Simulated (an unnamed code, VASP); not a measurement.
# BAs in two plane-wave programs

Wanted: the spread between two codes on one cell, functional and k mesh. The cell is taken from a series of runs on this material, whose earlier steps may have relaxed, scaled, displaced or heated it; both programs get it as it stands.

Program: the unnamed code. Level of theory: plane waves, with VASP 6.6.1 beside it; dielectric response at r2SCAN. Results are calculated unless marked as measured.

## 1. The starting structure

The structure is cubic, space group F-43m (No. 216). Conventional cell: a = 4.777 Å, b = 4.777 Å, c = 4.777 Å, α = 90.00°, β = 90.00°, γ = 90.00°. Nearest to B lie 4 As at 2.07 Å. As has 4 B at 2.07 Å nearest. Farther neighbours are not listed.

Structure file:

```cif
data_structure
_symmetry_space_group_name_H-M 'P 1'
_symmetry_Int_Tables_number 1
_cell_length_a 3.3778
_cell_length_b 3.3778
_cell_length_c 3.3778
_cell_angle_alpha 60.000
_cell_angle_beta 60.000
_cell_angle_gamma 60.000
_cell_volume 27.25
loop_
_atom_site_label
_atom_site_type_symbol
_atom_site_fract_x
_atom_site_fract_y
_atom_site_fract_z
_atom_site_occupancy
B1 B 0.00000 0.00000 0.00000 1
As2 As 0.25000 0.25000 0.25000 1
```

## 2. VASP: dielectric response, r2SCAN

The response to a field tests empty states and converges slowly with the mesh.

Lines of VASP's logs that name or quote its potential files are left out.

File INCAR:

```
SYSTEM = BAs
PREC = Accurate
ENCUT = 460
EDIFF = 1E-08
NELM = 120
ISMEAR = 0
SIGMA = 0.01
LREAL = .FALSE.
ALGO = Normal
METAGGA = R2SCAN
LASPH = .TRUE.
NBANDS = 10
LORBIT = 11
LWAVE = .FALSE.
LCHARG = .FALSE.
ISIF = 2
LCALCEPS = .TRUE.
LPEAD = .TRUE.
GGA_COMPAT = .FALSE.
EFERMI = MIDGAP
LMIXTAU = .TRUE.
KPAR = 2
```

File POSCAR:

```
BAs
1.0
    0.0000000000      2.3885000000      2.3885000000
    2.3885000000      0.0000000000      2.3885000000
    2.3885000000      2.3885000000      0.0000000000
B As
1 1
Direct
    0.0000000000      0.0000000000      0.0000000000
    0.2500000000      0.2500000000      0.2500000000
```

File KPOINTS:

```
Automatic mesh
0
Gamma
8 8 8
0 0 0
```

Potentials, in the order of the species: B and As (PBE family, release 64).

Command:

```console
$ mpirun -np 2 vasp_std
```

Numbers of over 12 decimals in the logs are rounded to 6 here.

Log:

```text
[banner, memory and clock lines left out]
running    2 mpi-ranks, on    1 nodes
 distrk:  each k-point on    1 cores,    2 groups
 distr:  one band on    1 cores,    1 groups

 POSCAR found type information on POSCAR B As
 POSCAR found :  2 types and       2 ions
|                                                                             |
|               ----> ADVICE to this user running VASP <----                  |
|                                                                             |
|     You enforced a specific xc type in the INCAR file but a different       |
|     [... a line on the potential file left out ...]
|     I HOPE YOU KNOW WHAT YOU ARE DOING!                                     |
|                                                                             |

 LDA part: xc-table for (None), standard interpolation
 POSCAR, INCAR and KPOINTS ok, starting setup
 FFT: planning ... GRIDC
 FFT: planning ... GRID_SOFT
 FFT: planning ... GRID
 WAVECAR not read
 entering main loop
       N       E                     dE             d eps       ncg     rms          rms(c)
DAV:   1     0.143299865965E+00    0.14330E+00   -0.36260E+03   580   0.657E+02
DAV:   2    -0.232157256465E+02   -0.23359E+02   -0.22561E+02   822   0.106E+02
DAV:   3    -0.238471776082E+02   -0.63145E+00   -0.63058E+00   696   0.170E+01
DAV:   4    -0.238486317570E+02   -0.14541E-02   -0.14541E-02   686   0.950E-01
DAV:   5    -0.238486340288E+02   -0.22718E-05   -0.22718E-05   688   0.363E-02    0.498E+00
DAV:   6    -0.221970935293E+02    0.16515E+01   -0.96609E-01   604   0.580E+00    0.287E+00
DAV:   7    -0.220332237226E+02    0.16387E+00   -0.37885E-01   584   0.350E+00    0.813E-01
DAV:   8    -0.220529984749E+02   -0.19775E-01   -0.20951E-01   582   0.340E+00    0.403E-01
DAV:   9    -0.222076652427E+02   -0.15467E+00   -0.18992E-02   646   0.107E+00    0.204E-01
DAV:  10    -0.222126345200E+02   -0.49693E-02   -0.32486E-04   672   0.146E-01    0.197E-01
DAV:  11    -0.222294158064E+02   -0.16781E-01   -0.72444E-04   612   0.262E-01    0.143E-01
DAV:  12    -0.222522388666E+02   -0.22823E-01   -0.98817E-03   594   0.855E-01    0.665E-02
DAV:  13    -0.222522311482E+02    0.77185E-05   -0.12662E-04   662   0.104E-01    0.464E-02
DAV:  14    -0.222522206171E+02    0.10531E-04   -0.98743E-06   646   0.271E-02    0.292E-02
DAV:  15    -0.222522728031E+02   -0.52186E-04   -0.26926E-05   610   0.463E-02    0.271E-03
DAV:  16    -0.222522876614E+02   -0.14858E-04   -0.38823E-06   658   0.185E-02    0.362E-03
DAV:  17    -0.222522864951E+02    0.11663E-05   -0.10214E-06   624   0.944E-03    0.148E-03
DAV:  18    -0.222522879280E+02   -0.14329E-05   -0.16769E-07   648   0.284E-03    0.244E-04
DAV:  19    -0.222522877100E+02    0.21802E-06   -0.13603E-08   508   0.881E-04    0.177E-04
DAV:  20    -0.222522877908E+02   -0.80770E-07   -0.84202E-10   340   0.226E-04    0.160E-04
DAV:  21    -0.222522877469E+02    0.43807E-07   -0.31460E-10   322   0.149E-04    0.534E-05
DAV:  22    -0.222522877768E+02   -0.29887E-07   -0.10868E-10   324   0.102E-04    0.709E-06
DAV:  23    -0.222522877717E+02    0.51368E-08   -0.22800E-11   320   0.419E-05
|                                                                             |
|           W    W    AA    RRRRR   N    N  II  N    N   GGGG   !!!           |
|           W    W   A  A   R    R  NN   N  II  NN   N  G    G  !!!           |
|           W    W  A    A  R    R  N N  N  II  N N  N  G       !!!           |
|           W WW W  AAAAAA  RRRRR   N  N N  II  N  N N  G  GGG   !            |
|           WW  WW  A    A  R   R   N   NN  II  N   NN  G    G                |
|           W    W  A    A  R    R  N    N  II  N    N   GGGG   !!!           |
|                                                                             |
|     One or more components of EFIELD_PEAD are too large for comfort. In     |
|     all probability, you are too near to the onset of Zener tunneling.      |
|                                                                             |
|          e |E dot A_1| =  0.00000 > 1/10, E_g/N_1 =  0.01726                |
|          e |E dot A_2| =  0.02388 > 1/10, E_g/N_2 =  0.01726                |
|          e |E dot A_3| =  0.02388 > 1/10, E_g/N_3 =  0.01726                |
|                                                                             |
|     Possible SOLUTIONS:                                                     |
|      ) Choose a smaller electric field.                                     |
|      ) Use a less dense grid of k-points.                                   |
|                                                                             |

[...]
|      ) Choose a smaller electric field.                                     |
|      ) Use a less dense grid of k-points.                                   |
|                                                                             |

       N       E                     dE             d eps       ncg     rms          rms(c)
SDA:   1    -0.222522878467E+02    0.10073E-03   -0.28591E-10  1500   0.715E-10   0.000E+00
DMP:   2    -0.222522878517E+02   -0.50803E-08   -0.39714E-12  1500   0.120E-10  -0.287E-10
 final diagonalization occupied
 p_tot=(  0.598E+01  0.598E+01  0.598E+01 )
[...]
dp_tot=(  0.120E-04  0.124E-01  0.119E-04 )  diag[e(oo)]=(    ---    9.20804    ---   )
DMP:  12    -0.222523885297E+02   -0.37891E-07   -0.30504E-07  1500   0.434E-07   0.632E-07
 p_tot=(  0.598E+01  0.599E+01  0.598E+01 )
dp_tot=(  0.121E-04  0.124E-01  0.120E-04 )  diag[e(oo)]=(    ---    9.21742    ---   )
DMP:  13    -0.222523885529E+02   -0.23254E-07   -0.17168E-07  1500   0.220E-07   0.402E-07
 p_tot=(  0.598E+01  0.599E+01  0.598E+01 )
dp_tot=(  0.121E-04  0.124E-01  0.121E-04 )  diag[e(oo)]=(    ---    9.21039    ---   )
DMP:  14    -0.222523885658E+02   -0.12832E-07   -0.86764E-08  1500   0.106E-07   0.214E-07
 p_tot=(  0.598E+01  0.599E+01  0.598E+01 )
dp_tot=(  0.122E-04  0.123E-01  0.121E-04 )  diag[e(oo)]=(    ---    9.19883    ---   )
DMP:  15    -0.222523885722E+02   -0.64146E-08   -0.44933E-08  1500   0.573E-08   0.106E-07
 final diagonalization full
 p_tot=(  0.598E+01  0.599E+01  0.598E+01 )
dp_tot=(  0.122E-04  0.123E-01  0.121E-04 )  diag[e(oo)]=(    ---    9.18882    ---   )
|                                                                             |
|           W    W    AA    RRRRR   N    N  II  N    N   GGGG   !!!           |
|           W    W   A  A   R    R  NN   N  II  NN   N  G    G  !!!           |
|           W    W  A    A  R    R  N N  N  II  N N  N  G       !!!           |
|           W WW W  AAAAAA  RRRRR   N  N N  II  N  N N  G  GGG   !            |
|           WW  WW  A    A  R   R   N   NN  II  N   NN  G    G                |
|           W    W  A    A  R    R  N    N  II  N    N   GGGG   !!!           |
|                                                                             |
|     One or more components of EFIELD_PEAD are too large for comfort. In     |
|     all probability, you are too near to the onset of Zener tunneling.      |
|                                                                             |
|          e |E dot A_1| =  0.02388 > 1/10, E_g/N_1 =  0.01726                |
|          e |E dot A_2| =  0.02388 > 1/10, E_g/N_2 =  0.01726                |
|          e |E dot A_3| =  0.00000 > 1/10, E_g/N_3 =  0.01726                |
|                                                                             |
|     Possible SOLUTIONS:                                                     |
|      ) Choose a smaller electric field.                                     |
|      ) Use a less dense grid of k-points.                                   |
|                                                                             |

       N       E                     dE             d eps       ncg     rms          rms(c)
SDA:   1    -0.222522878649E+02    0.10070E-03   -0.27015E-10  1500   0.675E-10   0.000E+00
DMP:   2    -0.222522878714E+02   -0.65275E-08   -0.40908E-11  1500   0.192E-10  -0.236E-10
 final diagonalization occupied
 p_tot=(  0.598E+01  0.598E+01  0.598E+01 )
       N       E                     dE             d eps       ncg     rms          rms(c)
 p_tot=(  0.598E+01  0.598E+01  0.598E+01 )
dp_tot=(  0.000E+00  0.000E+00  0.000E+00 )  diag[e(oo)]=(    ---      ---    1.00000 )
SDA:   1    -0.222523270777E+02   -0.39213E-04   -0.28295E-04  1500   0.707E-04   0.000E+00
 p_tot=(  0.598E+01  0.598E+01  0.598E+01 )
dp_tot=(  0.228E-05  0.228E-05  0.283E-02 )  diag[e(oo)]=(    ---      ---    2.87877 )
DMP:   2    -0.222523506441E+02   -0.23566E-04   -0.23275E-04  1500   0.337E-04   0.471E-04
 p_tot=(  0.598E+01  0.598E+01  0.598E+01 )
dp_tot=(  0.509E-05  0.511E-05  0.618E-02 )  diag[e(oo)]=(    ---      ---    5.10561 )
DMP:   3    -0.222523682120E+02   -0.17568E-04   -0.11836E-04  1500   0.142E-04   0.297E-04
 p_tot=(  0.598E+01  0.598E+01  0.598E+01 )
dp_tot=(  0.743E-05  0.745E-05  0.878E-02 )  diag[e(oo)]=(    ---      ---    6.83186 )
DMP:   4    -0.222523771334E+02   -0.89214E-05   -0.66893E-05  1500   0.892E-05   0.150E-04
 p_tot=(  0.598E+01  0.598E+01  0.599E+01 )
dp_tot=(  0.901E-05  0.904E-05  0.103E-01 )  diag[e(oo)]=(    ---      ---    7.86652 )
DMP:   5    -0.222523824671E+02   -0.53337E-05   -0.41556E-05  1500   0.522E-05   0.995E-05
 p_tot=(  0.598E+01  0.598E+01  0.599E+01 )
dp_tot=(  0.996E-05  0.100E-04  0.111E-01 )  diag[e(oo)]=(    ---      ---    8.38706 )
DMP:   6    -0.222523857245E+02   -0.32573E-05   -0.21283E-05  1500   0.226E-05   0.590E-05
 p_tot=(  0.598E+01  0.598E+01  0.599E+01 )
dp_tot=(  0.105E-04  0.106E-04  0.115E-01 )  diag[e(oo)]=(    ---      ---    8.64730 )
DMP:   7    -0.222523873130E+02   -0.15886E-05   -0.92633E-06  1500   0.954E-06   0.262E-05
 p_tot=(  0.598E+01  0.598E+01  0.599E+01 )
dp_tot=(  0.110E-04  0.110E-04  0.118E-01 )  diag[e(oo)]=(    ---      ---    8.81839 )
DMP:   8    -0.222523879892E+02   -0.67613E-06   -0.42094E-06  1500   0.500E-06   0.106E-05
 p_tot=(  0.598E+01  0.598E+01  0.599E+01 )
dp_tot=(  0.113E-04  0.114E-04  0.120E-01 )  diag[e(oo)]=(    ---      ---    8.96421 )
DMP:   9    -0.222523882967E+02   -0.30756E-06   -0.20332E-06  1500   0.256E-06   0.485E-06
 p_tot=(  0.598E+01  0.598E+01  0.599E+01 )
dp_tot=(  0.116E-04  0.116E-04  0.122E-01 )  diag[e(oo)]=(    ---      ---    9.08515 )
DMP:  10    -0.222523884426E+02   -0.14592E-06   -0.96173E-07  1500   0.126E-06   0.221E-06
 p_tot=(  0.598E+01  0.598E+01  0.599E+01 )
dp_tot=(  0.118E-04  0.118E-04  0.123E-01 )  diag[e(oo)]=(    ---      ---    9.16737 )
DMP:  11    -0.222523885114E+02   -0.68746E-07   -0.50661E-07  1500   0.728E-07   0.104E-06
 p_tot=(  0.598E+01  0.598E+01  0.599E+01 )
dp_tot=(  0.119E-04  0.120E-04  0.124E-01 )  diag[e(oo)]=(    ---      ---    9.20805 )
DMP:  12    -0.222523885494E+02   -0.37984E-07   -0.30504E-07  1500   0.434E-07   0.632E-07
 p_tot=(  0.598E+01  0.598E+01  0.599E+01 )
dp_tot=(  0.120E-04  0.121E-04  0.124E-01 )  diag[e(oo)]=(    ---      ---    9.21743 )
DMP:  13    -0.222523885726E+02   -0.23252E-07   -0.17168E-07  1500   0.220E-07   0.402E-07
 p_tot=(  0.598E+01  0.598E+01  0.599E+01 )
dp_tot=(  0.121E-04  0.121E-04  0.124E-01 )  diag[e(oo)]=(    ---      ---    9.21040 )
DMP:  14    -0.222523885855E+02   -0.12823E-07   -0.86764E-08  1500   0.106E-07   0.214E-07
 p_tot=(  0.598E+01  0.598E+01  0.599E+01 )
dp_tot=(  0.121E-04  0.122E-04  0.123E-01 )  diag[e(oo)]=(    ---      ---    9.19884 )
DMP:  15    -0.222523885918E+02   -0.63648E-08   -0.44933E-08  1500   0.573E-08   0.106E-07
 final diagonalization full
 p_tot=(  0.598E+01  0.598E+01  0.599E+01 )
dp_tot=(  0.121E-04  0.122E-04  0.123E-01 )  diag[e(oo)]=(    ---      ---    9.18883 )
   1 F= -.22252389E+02 E0= -.22252389E+02  d E =0.000000E+00
```

Hardware: 2 MPI ranks of Intel Xeon Platinum 8375C at 2.90GHz (Ice Lake), shared host.

Parts of OUTCAR (step 2):

```text
ion  position               nearest neighbor table
   1  0.000  0.000  0.000-   2 2.07   2 2.07   2 2.07   2 2.07
   2  0.250  0.250  0.250-   1 2.07   1 2.07   1 2.07   1 2.07

  LATTYP: Found a face centered cubic cell.
 ALAT       =     4.7770000000

 Subroutine GETGRP returns: Found 24 space group operations
 (whereof 24 operations were pure point group operations)

The static configuration has the point symmetry T_d .

 Found     29 irreducible k-points:

   k-points           NKPTS =     29   k-points in BZ     NKDIM =     29   number of bands    NBANDS=     10

   dimension x,y,z NGX =    24 NGY =   24 NGZ =   24
   dimension x,y,z NGXF=    48 NGYF=   48 NGZF=   48

   ENCUT  =  460.0 eV  33.81 Ry    5.81 a.u.   5.91  5.91  5.91*2*pi/ulx,y,z

   NELECT =       8.0000    total number of electrons

 k-points in reciprocal lattice and weights: Automatic mesh
   0.00000000  0.00000000  0.00000000       0.002
   0.12500000  0.00000000  0.00000000       0.016
   0.25000000  0.00000000  0.00000000       0.016
   0.37500000  0.00000000  0.00000000       0.016
   0.50000000  0.00000000  0.00000000       0.008
   0.12500000  0.12500000  0.00000000       0.012
   0.25000000  0.12500000  0.00000000       0.047
   0.37500000  0.12500000  0.00000000       0.047
   0.50000000  0.12500000  0.00000000       0.047
[...]
-0.37500000  0.50000000  0.12500000       0.023
  -0.25000000  0.50000000  0.25000000       0.012

 average (electrostatic) potential at core
       1 -28.1563       2 -53.3186

            Ionic dipole moment: p[ion]=(     5.97125     5.97125     5.97125 ) |e| Angst

 Total electronic dipole moment: p[elc]=(     0.00393     0.00393     0.01625 ) |e| Angst

 MACROSCOPIC STATIC DIELECTRIC TENSOR (including local field effects)
 ------------------------------------------------------
           9.188827    -0.000000    -0.000000
           0.000000     9.188827    -0.000000
          -0.000000     0.000000     9.188827
 ------------------------------------------------------

 PIEZOELECTRIC TENSOR (including local field effects) (C/m^2)
          XX          YY          ZZ          XY          YZ          ZX
  --------------------------------------------------------------------------------
  x     0.00000     0.00000     0.00000    -0.00000     0.01687     0.00000
  y     0.00000     0.00000     0.00000     0.00000    -0.00000     0.01687
  z     0.00000     0.00000     0.00000     0.01687     0.00000     0.00000

 BORN EFFECTIVE CHARGES (including local field effects) (in |e|, cummulative output)
 ---------------------------------------------------------------------------------
 ion    1
    1    -0.41204     0.00000     0.00000
    2    -0.00000    -0.41204     0.00000
    3     0.00000    -0.00000    -0.41204
 ion    2
    1     0.41204    -0.00000    -0.00000
    2     0.00000     0.41204    -0.00000
    3    -0.00000     0.00000     0.41204

  Total        0.1492086      0.1492086      0.1492086      0.0000000      0.0000000     -0.0000000
  in kB        8.7720035      8.7720035      8.7720035      0.0000000      0.0000000     -0.0000000
  external PRESSURE =       8.7720035 kB  Pullay stress =       0.0000000 kB

  energy-cutoff  :      460.00
  volume of cell :       27.25
      direct lattice vectors                 reciprocal lattice vectors
     0.000000000  2.388500000  2.388500000    -0.209336404  0.209336404  0.209336404
     2.388500000  0.000000000  2.388500000     0.209336404 -0.209336404  0.209336404
     2.388500000  2.388500000  0.000000000     0.209336404  0.209336404 -0.209336404

 POSITION                                       TOTAL-FORCE (eV/Angst)
 -----------------------------------------------------------------------------------
      0.00000      0.00000      0.00000         0.000000      0.000000      0.000000
      1.19425      1.19425      1.19425        -0.000000     -0.000000     -0.000000
 -----------------------------------------------------------------------------------
    total drift:                                0.000000      0.000000      0.000000
```

The log warns that the applied field is near the limit of Zener tunnelling for this mesh, so the response is less certain.

## Rerun: the field's strength, and how tightly its response was converged

The log of VASP's dielectric run in step 2 has this warning:

```text
 -----------------------------------------------------------------------------
|                                                                             |
|           W    W    AA    RRRRR   N    N  II  N    N   GGGG   !!!           |
|           W    W   A  A   R    R  NN   N  II  NN   N  G    G  !!!           |
|           W    W  A    A  R    R  N N  N  II  N N  N  G       !!!           |
|           W WW W  AAAAAA  RRRRR   N  N N  II  N  N N  G  GGG   !            |
|           WW  WW  A    A  R   R   N   NN  II  N   NN  G    G                |
|           W    W  A    A  R    R  N    N  II  N    N   GGGG   !!!           |
|                                                                             |
|     One or more components of EFIELD_PEAD are too large for comfort. In     |
|     all probability, you are too near to the onset of Zener tunneling.      |
|                                                                             |
|          e |E dot A_1| =  0.00000 > 1/10, E_g/N_1 =  0.01726                |
|          e |E dot A_2| =  0.02388 > 1/10, E_g/N_2 =  0.01726                |
|          e |E dot A_3| =  0.02388 > 1/10, E_g/N_3 =  0.01726                |
|                                                                             |
|     Possible SOLUTIONS:                                                     |
|      ) Choose a smaller electric field.                                     |
|      ) Use a less dense grid of k-points.                                   |
|                                                                             |
 -----------------------------------------------------------------------------
```

A finite field only has a stable state while its potential drop over the cells that the k mesh samples stays well below the gap. This field is past VASP's margin for that.

The rerun applies a weaker field. A weak field changes the energy so little that EDIFF has to be far tighter too. Changes to INCAR:

```diff
-EDIFF = 1E-08
+EDIFF = 1E-11
-NELM = 120
+NELM = 500
+EFIELD_PEAD = 0.002 0.002 0.002
```

The runs side by side:

| run | field (eV/Å) | ε∞ xx | Born charge xx of the first B (e) | Born charge xx of the first As (e) |
| --- | --- | --- | --- | --- |
| first run | 0.01 | 9.189 | -0.412 | 0.412 |
| tighter thresholds | 0.01 | 9.170 | -0.415 | 0.415 |
| test | 0.004 | 9.169 | -0.415 | 0.415 |
| rerun | 0.002 | 9.169 | -0.415 | 0.415 |

The last step of the series changes these results by at most 0.001 in ε∞ and 0.001 e, which is about how well the rerun is converged in this setting. The warning on the field is gone from the rerun's log. The first run was on 2 MPI ranks of Intel Xeon Platinum 8375C at 2.90GHz (Ice Lake), shared host. The new runs used another build of VASP 6.6.1, on 2 MPI ranks of AMD EPYC (Zen 4) in a virtual machine, shared host.

ε∞ xx goes from 9.189 to 9.169 (-0.2 %) and the Born charge xx of the first B goes from -0.412 to -0.415 e (+0.6 %). The second row already has most of that change, so it comes mainly from how the first run was converged. The other numbers above are still those of the first settings.

(Part 1 of 2 ends here.)

[Lines on the potential files, build, host, timing and source positions are cut from VASP's logs without a mark.]

[Logs are printed without paths, hosts, clocks, repeated set-up lines and the standing remarks that a program may print on its own settings, such as how far it seeks lower states.]

[Hosts, paths, dates, database ids (printed as entryN), source tags and the programs' standing remarks are cut or masked in the printed files.]
